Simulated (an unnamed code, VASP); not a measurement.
# SnO2 in two plane-wave programs, part 2 of 3

Aim: how closely do two programs agree when they are given the same cell, functional and k mesh? The cell is taken from a series of runs on this material, whose earlier steps may have relaxed, scaled, displaced or heated it; both programs get it as it stands.

VASP 6.6.1 and the unnamed code.

So far: Starting point; VASP: zone-centre phonons, PBE, pair 1.

## 3. The unnamed code: zone-centre phonons, PBE, pair 1

Level of this step: the unnamed code beside VASP: Kohn-Sham DFT, plane waves, PBE (unnamed code).

The unnamed code runs on its PAW soft_1 files.

The same cell, functional and mesh now go to the unnamed code, which takes its cutoff from its data sets.

Input file input.yaml:

```yaml
crystal:
  lattice:
    - [3.3886408618, 0.0, 0.0]
    - [-1.6943204309, 2.7949038768, 0.0]
    - [0.0, 0.0, 28.308]
  atoms:
    - { symbol: Sn, position: [0.0, 0.0, 0.3532570298] }
    - { symbol: O, position: [0.3327333773, 0.6654667546, 0.3877774562] }
    - { symbol: O, position: [0.6672666227, 0.3345332454, 0.3187366034] }
  periodic: [true, true, false]
kpoints:
  mp_grid: { grid: [9, 9, 1] }
hamiltonian:
  xc: pbe
  pseudopotentials: { kind: paw, paw: { folder: soft_1 } }
scf:
  occupations: { method: fixed }
output:
  eigenvalues: true
phonons:
  method: dfpt
```

On the command line:

```bash
dft run input.yaml --threads 4 --pin off --max-ram 16384MiB --backend cpu --events-out ev --progress --plain --runs-dir out
```

Numbers of over 12 decimals in the logs are rounded to 6 here.

Log:

```text
Warning: crystal.symmetry: narrowed to the stabiliser of the run's FFT grids — unitary ops 4 → 2. A phonons.method: dfpt run fills in the rows of the dynamical matrix that it does not solve by its symmetry operations, which is exact only for operations that map its FFT grids onto themselves: filled in by any other, the frequencies could depend on the order in which like atoms are typed, or, by more than the grids' own error, on where the crystal sits among the grids' points. Excluded: 2 operations. The run can therefore solve more perturbations, solve them on more k-points, or both, and cost more. [rest of the remark cut]
Engine: dft, aarch64-unknown-linux-gnu
Pseudopotentials: kind: paw
Pseudopotential: Sn, paw, valence charge 14, recommended cutoff 420 eV (normal), soft_1/Sn.paw
Pseudopotential: O, paw, valence charge 6, recommended cutoff 420 eV (normal), soft_1/O.paw
Functional definition: PBE
  parameter kappa = 0.804
  parameter beta = 0.066725
  exchange = pbe_x(kappa = kappa, mu = beta*pi^2/3)
  correlation = pbe_c(beta = beta)
Crystal: 3 atoms, lattice volume = 268.103 Å³
Basis set: ecut = 420 eV, 5335 PW (Γ), exchange–correlation on 48×48×384 points (8 copies of the dense FFT grid, shifted against one another)
Bands: 17, of which v1, the nominal top of the filled ones, is band 13 counted from 1 (12 counted from 0)
Symmetry: 4 space group operations
k-points: 25 of 81 (irreducible under 2 space group operations, time reversal used)
Non-local potential: Sn, projectors of the file, l = 0: 2, l = 1: 2, l = 2: 2, l = 3: 1
Non-local potential: O, projectors of the file, l = 0: 2, l = 1: 2, l = 2: 1
PAW form: soft (Blöchl's): semilocal exchange-correlation on the pseudo side does not see the compensation charge
PAW one-centre angular grid: Sn, 590 points (default); XC on 64 Gauss nodes
PAW one-centre angular grid: O, 110 points (default); XC on 64 Gauss nodes
Initial density: superposition of atomic densities (neutral atoms: chi_scale 0, normalization atom)
Initial wavefunctions: pseudopotential atomic-orbital guess
Functional: x = pbe(κ = 0.804, μ = 0.219515), c = pbe(β = 0.066725)
SCF iter   1: F=—  HF=-7161.558693 eV  |F-HF|=—  |Δ(HF+E_count)|=         —  Δρ=6.14e-2  dr2=1.09e1  ethr=3.10e-3  ⟨swp⟩=7.6  Hψ=2557  notcnv=0  defer=47
preconditioner: auto → none  [insulator: Δε(μ)=4.000 eV  Ē_g=18.941 eV  n_scr=16 (ndim 8)  ℏωp=11.6 eV  f_vac=0.806  ε∞_Penn≈1.4]
SCF iter   2: F=—  HF=-7159.547890 eV  |F-HF|=—  |Δ(HF+E_count)|=    2.01e0  Δρ=4.66e-2  dr2=3.69e0  ethr=3.10e-3  ⟨swp⟩=5.3  Hψ=1576  notcnv=0  defer=50
SCF iter   3: F=—  HF=-7158.548728 eV  |F-HF|=—  |Δ(HF+E_count)|=   9.99e-1  Δρ=9.64e-3  dr2=1.23e-1  ethr=3.10e-3  ⟨swp⟩=4.8  Hψ=1361  notcnv=0  defer=43
SCF iter   4: F=—  HF=-7158.535174 eV  |F-HF|=—  |Δ(HF+E_count)|=   1.36e-2  Δρ=1.03e-3  dr2=2.20e-3  ethr=4.75e-4  ⟨swp⟩=3.7  Hψ=925  notcnv=0  defer=50
SCF iter   5: F=—  HF=-7158.534292 eV  |F-HF|=—  |Δ(HF+E_count)|=   8.82e-4  Δρ=3.37e-4  dr2=1.82e-4  ethr=8.45e-6  ⟨swp⟩=3.8  Hψ=1120  notcnv=0  defer=50
SCF iter   6: F=—  HF=-7158.534245 eV  |F-HF|=—  |Δ(HF+E_count)|=   4.74e-5  Δρ=1.10e-4  dr2=2.71e-5  ethr=6.98e-7  ⟨swp⟩=3.4  Hψ=944  notcnv=0  defer=50
SCF iter   7: F=—  HF=-7158.534241 eV  |F-HF|=—  |Δ(HF+E_count)|=   3.19e-6  Δρ=2.40e-5  dr2=1.24e-6  ethr=1.04e-7  ⟨swp⟩=3.1  Hψ=761  notcnv=0  defer=50
SCF iter   8: F=—  HF=-7158.534242 eV  |F-HF|=—  |Δ(HF+E_count)|=   1.04e-6  Δρ=2.91e-6  dr2=1.82e-8  ethr=4.78e-9  ⟨swp⟩=2.9  Hψ=888  notcnv=0  defer=50
SCF iter   9: F=—  HF=-7158.534242 eV  |F-HF|=—  |Δ(HF+E_count)|=   4.57e-9  Δρ=6.55e-7  dr2=8.13e-10  ethr=7.00e-11  ⟨swp⟩=3.5  Hψ=1064  notcnv=0  defer=50
SCF iter  10: F=-7158.534242 eV  HF=-7158.534242 eV  |F-HF|=4.55e-12  |Δ(HF+E_count)|=  2.84e-10  Δρ=1.13e-7  dr2=1.55e-11  ethr=1.00e-12  ⟨swp⟩=24.3  Hψ=5041  notcnv=0
SCF 1 converged in 10 iterations: F = -7158.534242 eV  dr2 = 1.55e-11
  greatest PAW one-centre occupation: 0.996 electrons in one spin orbital (limit 2), on the Sn atom at site 0 (counted from 0), in its partial waves of l = 2
DFPT response loops at Γ: preconditioner auto → none (the input reference at scf.mixing.eps_inf says where Resta's filter doesn't serve); β = 0.50; Broyden in place of MSR1
SCF converged after 10 iterations
Free energy (F): -7158.534242 eV
Harris-Foulkes:  -7158.534242 eV  (|F-HF|=4.55e-12)
Internal energy: -7158.534242 eV  (E = F + TS)
E sigma→0 (E₀):  -7158.534242 eV
Fermi energy:    -8.057607 eV
--- Per-component energies (eV) ---
  E_band       = -498.840159
  E_kinetic    = 503.487672
  E_local      = -41181.506983  (includes V_loc(G=0)·N_el)
  E_nonlocal   = 249.344083
  E_hartree    = 20302.407284
  E_xc         = -267.025631
  E_vxc        = -260.601104  (∫ρ·V_xc dr)
  E_paw        = -4697.917520  (= ΣΔE_a)
  E_vpaw       = -414.379838  (= ΣTr[D̂ρ^β])
  E_aug_tail   = 0.001767  (compensation charges beyond the density's cutoff)
  E_ewald      = 17932.675087
  E_smearing   = -0.000000  (= −TS)
  E_closure    = -0.000000  (closes the sum)
  Σ components = -7158.534242   (vs F -7158.534242, Δ=0.00e0)
--- Band table (eV; the first three rows and the last of 25) ---
  k-point 0: bands = [... 9 lower, -9.3360, -9.0529, -8.9081, -8.6293, -5.9000, -2.6294, -0.2396, -0.1996]
  k-point 1: bands = [... 9 lower, -9.7398, -9.2180, -8.8507, -8.3437, -5.3132, -2.2940, -0.0710, 0.0473]
  k-point 2: bands = [... 9 lower, -10.3439, -9.3002, -8.6994, -8.2140, -4.2176, -1.6858, 0.3222, 0.7719]
  k-point 24: bands = [... 9 lower, -10.8361, -9.7380, -8.5761, -8.0576, -2.8686, -0.0337, 0.7874, 2.3255]
--- Phonons (Γ-DFPT): 9 representative perturbations + reference, on 25 of 81 k-points (Σ response iterations 41) ---
  ASR residual: 1.673e-4 → 0.000e0 eV/Å²; symmetrization residual: 8.552e-6 eV/Å²
  The last average, over the group as it would stand without the narrowing to the FFT grids, took up to 2.394e-6 eV/Å² of the zone centre's force constants
  ASR residual per site (eV/Å²): 1.67e-4 1.39e-4 1.37e-4
  Γ frequencies (cm⁻¹): 0.00 0.00 0.00 317.13 377.15 409.47 430.23 458.46 499.04
  non-analytic LO–TO correction: not included (Born effective charges unavailable; polar crystals: no LO–TO splitting at Γ)
```

Wall time 32 s (4 threads of Arm Neoverse V2, shared host); peak memory 0.81 GiB.

In the SCF lines HF is the Harris–Foulkes energy and dr2 the Hartree energy of the density residual, in eV; the loop may stop once dr2 is under the threshold and the program's other checks hold. Hψ counts applications of the Hamiltonian.

## 4. Differences

Known differences besides the potentials themselves: fixed occupations in the unnamed code, narrow Gaussian smearing in VASP; the unnamed code cuts the interaction across the vacuum, VASP repeats the sheet with a dipole correction (LDIPOL); the cutoff is 420 eV in the unnamed code and 600 eV in VASP. Total energies have different zeros and are not compared.

The two programs side by side:

```tsv
quantity	unnamed code	VASP	difference
frequency 1 of the sorted lists (cm⁻¹)	0.0	-40.5	+40.5
```

That frequency is where the two lists differ most. Here are all the zone-centre modes by rising frequency (cm⁻¹; imaginary ones negative). Three are rigid translations and should lie at zero:

```tsv
program	modes
unnamed code	0.0, 0.0, 0.0, 317.1, 377.1, 409.5, 430.2, 458.5, 499.0
VASP	-40.5, -0.1, 0.0, 323.4, 384.1, 412.7, 432.9, 461.2, 526.3
```

Not compared: the zone-centre modes one by one (VASP has an acoustic mode far from zero). Where the cell holds vacuum, a pressure given here is an average over it and none of the material.

## 5. The unnamed code: zone-centre phonons, PBE, pair 2

Second derivatives magnify differences that forces hide, and they need a tight electronic threshold.

The cell is taken from a series of runs on this material, whose earlier steps may have relaxed, scaled, displaced or heated it; both programs get it as it stands.

input.yaml, the sections that differ from step 3:

```yaml
crystal:
  lattice:
    - [3.2272770113, 0.0, 0.0]
    - [-1.6136385057, 2.9346490708, 0.0]
    - [0.0, 0.0, 28.308]
  atoms:
    - { symbol: Sn, position: [0.0, 0.0, 0.3532570298] }
    - { symbol: O, position: [0.3346721877, 0.6693443754, 0.3877777136] }
    - { symbol: O, position: [0.6653278123, 0.3306556246, 0.318736346] }
  periodic: [true, true, false]
# kpoints, hamiltonian, scf, output, phonons: as in step 3
```

Log:

```text
[...]
Crystal: 3 atoms, lattice volume = 268.103 Å³
Basis set: ecut = 420 eV, 5343 PW (Γ), exchange–correlation on 48×48×384 points (8 copies of the dense FFT grid, shifted against one another)
Bands: 17, of which v1, the nominal top of the filled ones, is band 13 counted from 1 (12 counted from 0)
Symmetry: 4 space group operations
[...]
k-point 2: bands = [... 9 lower, -10.0988, -9.2706, -8.5460, -8.2417, -4.2717, -1.5082, 0.1899, 0.6982]
  k-point 24: bands = [... 9 lower, -10.9651, -9.5863, -8.5766, -8.1226, -2.9613, -0.2320, 0.6028, 2.5068]
[...]
ASR residual: 1.066e-4 → 0.000e0 eV/Å²; symmetrization residual: 6.438e-6 eV/Å²
[...]
ASR residual per site (eV/Å²): 8.33e-5 1.07e-4 1.01e-4
  Γ frequencies (cm⁻¹): 0.00 0.00 0.00 313.31 384.20 408.75 433.72 456.05 496.70
[...]
[key lines of the parts left out:]
SCF converged after 10 iterations
Free energy (F): -7158.533994 eV
Fermi energy:    -8.074221 eV
```

Run time: 29 s. Hardware: 4 threads of Arm Neoverse V2, shared host; peak memory 0.83 GiB.

## 6. VASP: zone-centre phonons, PBE, pair 2

The same cell, functional and mesh now go to VASP, with its own data sets.

Input file INCAR:

```
SYSTEM = SnO2
PREC = Accurate
ENCUT = 600
EDIFF = 1E-08
NELM = 120
ISMEAR = 0
SIGMA = 0.01
LREAL = .FALSE.
ALGO = Normal
GGA = PE
NBANDS = 19
LORBIT = 11
LWAVE = .FALSE.
LCHARG = .FALSE.
ISIF = 2
LDIPOL = .TRUE.
IDIPOL = 3
DIPOL = 0.5 0.5 0.353
LVHAR = .TRUE.
IBRION = 8
LASPH = .TRUE.
GGA_COMPAT = .FALSE.
EFERMI = MIDGAP
NELMDL = -8
KPAR = 2
```

Input file POSCAR:

```
SnO2
1.0
    3.2272770113      0.0000000000      0.0000000000
   -1.6136385057      2.9346490708      0.0000000000
    0.0000000000      0.0000000000     28.3080000000
Sn O
1 2
Direct
    0.0000000000      0.0000000000      0.3532570298
    0.3346721877      0.6693443754      0.3877777136
    0.6653278123      0.3306556246      0.3187363460
```

Input file KPOINTS:

```
Automatic mesh
0
Gamma
9 9 1
0 0 0
```

PAW data sets: Sn_d and O (PBE family, release 64).

On the command line:

```bash
mpirun -np 2 vasp_std
```

Log:

```text
[... set-up lines as in an earlier step ...]
 entering main loop
       N       E                     dE             d eps       ncg     rms          rms(c)
DAV:   1     0.246903240597E+03    0.24690E+03   -0.12263E+04  1086   0.122E+03
DAV:   2     0.176536848074E+02   -0.22925E+03   -0.22277E+03  1324   0.274E+02
DAV:   3    -0.202937631622E+02   -0.37947E+02   -0.37856E+02  1288   0.133E+02
DAV:   4    -0.211733181545E+02   -0.87955E+00   -0.87889E+00  1310   0.240E+01
[...]
DAV:  25    -0.181152815177E+02   -0.24482E-06   -0.24306E-09   978   0.265E-04    0.531E-05
DAV:  26    -0.181152815352E+02   -0.17448E-07   -0.82711E-11  1153   0.986E-05    0.866E-06
DAV:  27    -0.181152815437E+02   -0.85820E-08    0.83908E-11   832   0.529E-05
   1 F= -.18115282E+02 E0= -.18115282E+02  d E =0.000000E+00
 Linear response reoptimize wavefunctions to high precision
DAV:   1    -0.181152815489E+02   -0.52160E-08    0.12338E-10   981   0.364E-05
DAV:   2    -0.181152815490E+02   -0.18190E-10    0.13287E-10   977   0.136E-05
 Linear response DOF=           6
 Linear response progress:
[...]
RMM:  14    -0.359854276375E+00    0.22987E-07    0.50554E-08  1996   0.298E-05    0.316E-06
RMM:  15    -0.359854259439E+00    0.16936E-07   -0.75304E-09  1948   0.260E-05    0.925E-07
RMM:  16    -0.359854254440E+00    0.49996E-08   -0.11767E-08  1907   0.165E-05    0.670E-07
 first order change of Fermi-energy  -0.34386E-01
 force on displaced ion       2 direction 2 :   0.000  -7.591   0.946
 Linear response progress:
  Degree of freedom:   6/  6
       N       E                     dE             d eps       ncg     rms          rms(c)
RMM:   1    -0.405618189608E+00   -0.40562E+00    0.20403E-01  2159   0.412E+00
RMM:   2    -0.386029775142E+00    0.19588E-01   -0.19217E-02  1856   0.102E+00    0.251E-01
RMM:   3    -0.386610761781E+00   -0.58099E-03   -0.64617E-03  1788   0.441E-01    0.152E-01
RMM:   4    -0.386541494103E+00    0.69268E-04   -0.80217E-04  1788   0.186E-01    0.537E-02
[...]
RMM:  17    -0.387366357816E+00    0.46056E-06    0.16755E-07  2013   0.847E-05    0.491E-06
RMM:  18    -0.387366169566E+00    0.18825E-06    0.28978E-08  1925   0.571E-05    0.291E-06
RMM:  19    -0.387366176824E+00   -0.72582E-08   -0.77489E-08  1979   0.485E-05    0.187E-06
 first order change of Fermi-energy  -0.15646E+01
 force on displaced ion       2 direction 3 :  -0.000   0.985 -12.824
 Linear response finished
```

OUTCAR, selected parts (step 6):

```text
  Total       -0.7826999     -3.0062219      0.0067028      0.0000000     -0.0222281      0.0000000
  in kB       -4.6773973    -17.9651153      0.0400560      0.0000000     -0.1328345      0.0000000
  external PRESSURE =      -7.5341522 kB  Pullay stress =       0.0000000 kB

 POSITION                                       TOTAL-FORCE (eV/Angst)
 -----------------------------------------------------------------------------------
      0.00000      0.00000     10.00000         0.000000      0.000000     -0.000000
     -0.00000      1.96429     10.97721         0.000000     -0.011294      0.046263
      1.61364      0.97036      9.02279        -0.000000      0.011294     -0.046263
 -----------------------------------------------------------------------------------
    total drift:                                0.000000      0.000001      0.000063

[... 1 part as in an earlier step ...]

[... 1 further part left out ...]
```

## 7. Side by side

Both answers:

```tsv
quantity	unnamed code	VASP	difference
frequency 1 of the sorted lists (cm⁻¹)	0.0	-40.7	+40.7
```

That frequency is where the two lists differ most. Here are all the zone-centre modes by rising frequency (cm⁻¹; imaginary ones negative). Three are rigid translations and should lie at zero:

```tsv
program	modes
unnamed code	0.0, 0.0, 0.0, 313.3, 384.2, 408.8, 433.7, 456.1, 496.7
VASP	-40.7, -0.3, -0.2, 320.4, 389.4, 412.2, 436.9, 458.6, 524.6
```

Not compared: the zone-centre modes one by one (VASP has an acoustic mode far from zero). Where the cell holds vacuum, a pressure given here is an average over it and none of the material.

## A fault in the set-up: the dipole correction in a response run

The input of VASP's phonon run in step 6 combines linear response (IBRION = 8) with the dipole correction (LDIPOL). VASP doesn't warn of that, but in this version the combination can spoil the modes that move atoms along the normal. The modes show it: a free slab can be moved in any direction at no cost, so three of them must be zero, yet only two lie within 10 cm⁻¹ of zero.

The rerun leaves the dipole correction out. Changes to INCAR:

```diff
-LDIPOL = .TRUE.
-IDIPOL = 3
-DIPOL = 0.5 0.5 0.353
-LVHAR = .TRUE.
-KPAR = 2
+KPAR = 8
```

KPAR shares the k points among the ranks. The runs side by side:

| run | LDIPOL |
| --- | --- |
| first run | on |
| rerun | off |
| finite displacements | on |

The modes in cm⁻¹, with imaginary ones negative and each column sorted, so that a row need not be the same vibration throughout:

| no. | first run | rerun | finite displacements | unnamed code, unchanged |
| --- | --- | --- | --- | --- |
| 1 | -40.7 | -0.4 | -0.1 | 0.0 |
| 2 | -0.3 | -0.2 | -0.1 | 0.0 |
| 3 | -0.2 | -0.2 | -0.1 | 0.0 |
| 4 | 320.4 | 319.3 | 319.6 | 313.3 |
| 5 | 389.4 | 389.4 | 389.6 | 384.2 |
| 6 | 412.2 | 412.1 | 411.8 | 408.8 |
| 7 | 436.9 | 436.9 | 437.0 | 433.7 |
| 8 | 458.6 | 457.1 | 456.9 | 456.1 |
| 9 | 524.6 | 494.5 | 498.6 | 496.7 |

Finite displacements (IBRION = 6) are an independent check, and do work with the dipole correction. Row by row, the rerun and that check differ by at most 4.1 cm⁻¹. The first run was on 2 MPI ranks of Intel Xeon Platinum 8488C (Sapphire Rapids), shared host. The new runs used another build of VASP 6.6.1, on 8 MPI ranks of AMD EPYC (Zen 4) in a virtual machine, shared host.

Other runs of this study shared this setting, and were rerun too (modes are numbered from the lowest):

| run | quantity | first | rerun |
| --- | --- | --- | --- |
| PBE phonon run, first cell vector 3.389 Å | mode 1 (cm⁻¹) | -40.5 | -0.2 |
|  | mode 9 (cm⁻¹) | 526.3 | 497.1 |

Row by row, the first run and the rerun differ most at no. 1 (-40.7 against -0.4 cm⁻¹) and no. 9 (524.6 against 494.5 cm⁻¹). Row by row, the rerun and the unnamed code differ by at most 6.0 cm⁻¹. These values supersede the first ones. Other numbers and conclusions above still rest on the first settings, and may be off too.

(Continued in part 3 of 3.)

[Lines on the potential files, build, host, timing and source positions are cut from VASP's logs without a mark.]

[Logs are printed without paths, hosts, clocks, repeated set-up lines and the standing remarks that a program may print on its own settings, such as how far it seeks lower states.]

[Hosts, paths, dates, database ids (printed as entryN), source tags and the programs' standing remarks are cut or masked in the printed files.]

[VASP runs that did not converge can be left out without a line of their own.]
